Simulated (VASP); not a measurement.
Input of a VASP 6.6.1 run:

INCAR

```
SYSTEM = Ga3Sb
ALGO = Fast
EDIFF = 1E-5
EDIFFG = -0.03
ENCUT = 520
GGA = PE
IBRION = 2
ISIF = 3
ISMEAR = 0
ISYM = 0
KPAR = 4
LASPH = .TRUE.
LCHARG = .FALSE.
LREAL = Auto
LWAVE = .FALSE.
NELM = 80
NSW = 110
PREC = Normal
SIGMA = 0.15
```

The input KPOINTS:

```
k-points
0
G
  6 5 3
  0 0 0
```

The input POSCAR:

```
Ga3Sb
1.0
    4.1322393500      0.0431857700     -0.0185175700
   -0.2424032500      5.0475440000      0.0213909600
   -0.2897827000     -0.1168413400      8.4312421500
Ga Sb
6 2
Direct
    0.9774619400      0.5010840700      0.2596077300
    0.0784080100      0.4949152000      0.7778724600
    0.6066656000      0.4997566800      0.9966298500
    0.5271337500      0.5050230000      0.5116150400
    0.9336409700      0.9436740300      0.0066986400
    0.9721132800      0.8727344700      0.5036809900
    0.5064352800      0.0488924600      0.2529908900
    0.5076167900      0.0581706400      0.7334517700
```

Potentials or basis: VASP PAW PBE potentials, release 64 (Ga_d, Sb).

Run with:

```sh
$ cat potpaw_PBE.64/Ga_d/POTCAR potpaw_PBE.64/Sb/POTCAR > POTCAR
$ mpirun -np 4 vasp_std > vasp.out
```

Question: Estimate the relaxed cell.

Answer: a = 4.171 Å, b = 5.077 Å, c = 8.369 Å, α = 90.05°, β = 92.40°, γ = 90.97°.

Question: What does it give for the space group after relaxing (to 0.05 Å)?

Answer: P1 (No. 1).

Question: Estimate the relaxed volume.

Answer: 22.13 Å³/atom.

Question: Estimate the band gap on the k mesh.

Answer: None (metal or under the smearing width).

Forces in eV/Å, atoms in the order of the input:
```
Ga   0.002 -0.002 -0.002
Ga  -0.002 -0.016 -0.004
Ga  -0.012  0.011 -0.001
Ga  -0.001  0.003  0.000
Ga  -0.004 -0.016 -0.001
Ga   0.000  0.001  0.000
Sb   0.021  0.012  0.005
Sb  -0.004  0.007  0.004
```

The run has no spin-orbit coupling, so splittings on Sb are missing.

Run time: the PBE cell relaxation behind this (8 atoms in its input) took 14 min (wall time) on 4 MPI ranks of Intel Xeon Platinum 8488C (Sapphire Rapids). The host was shared with other jobs.

A second look at the settings:

The output of the VASP run above holds a warning:

```
You have a (more or less) 'small supercell' and for smaller cells
it is recommended to use the reciprocal-space projection scheme!
The real-space optimization is not efficient for small cells and it
is also less accurate ...
Therefore, set LREAL=.FALSE. in the INCAR file.
```

LREAL = Auto evaluates the projectors on a real-space grid. That approximation is meant to save time in large cells, and LREAL = .FALSE. avoids its error.

The run was repeated with this line in the INCAR, all else as before:

```
LREAL = .FALSE.
```

The warning no longer appears.

|  | first run | second run |
| --- | --- | --- |
| relaxed volume per atom (Å³) | 22.13 | 22.15 |
| relaxed length of the first cell vector (Å) | 4.171 | 4.168 |
| relaxed length of the second cell vector (Å) | 5.077 | 5.095 |
| relaxed length of the third cell vector (Å) | 8.369 | 8.352 |

Here the values hardly move, which could only be known by checking.

Both runs used VASP 6.6.1, the later one in a build with local bug fixes. The second took 49 min on one core of an Intel Xeon 6975P-C, on a shared host.
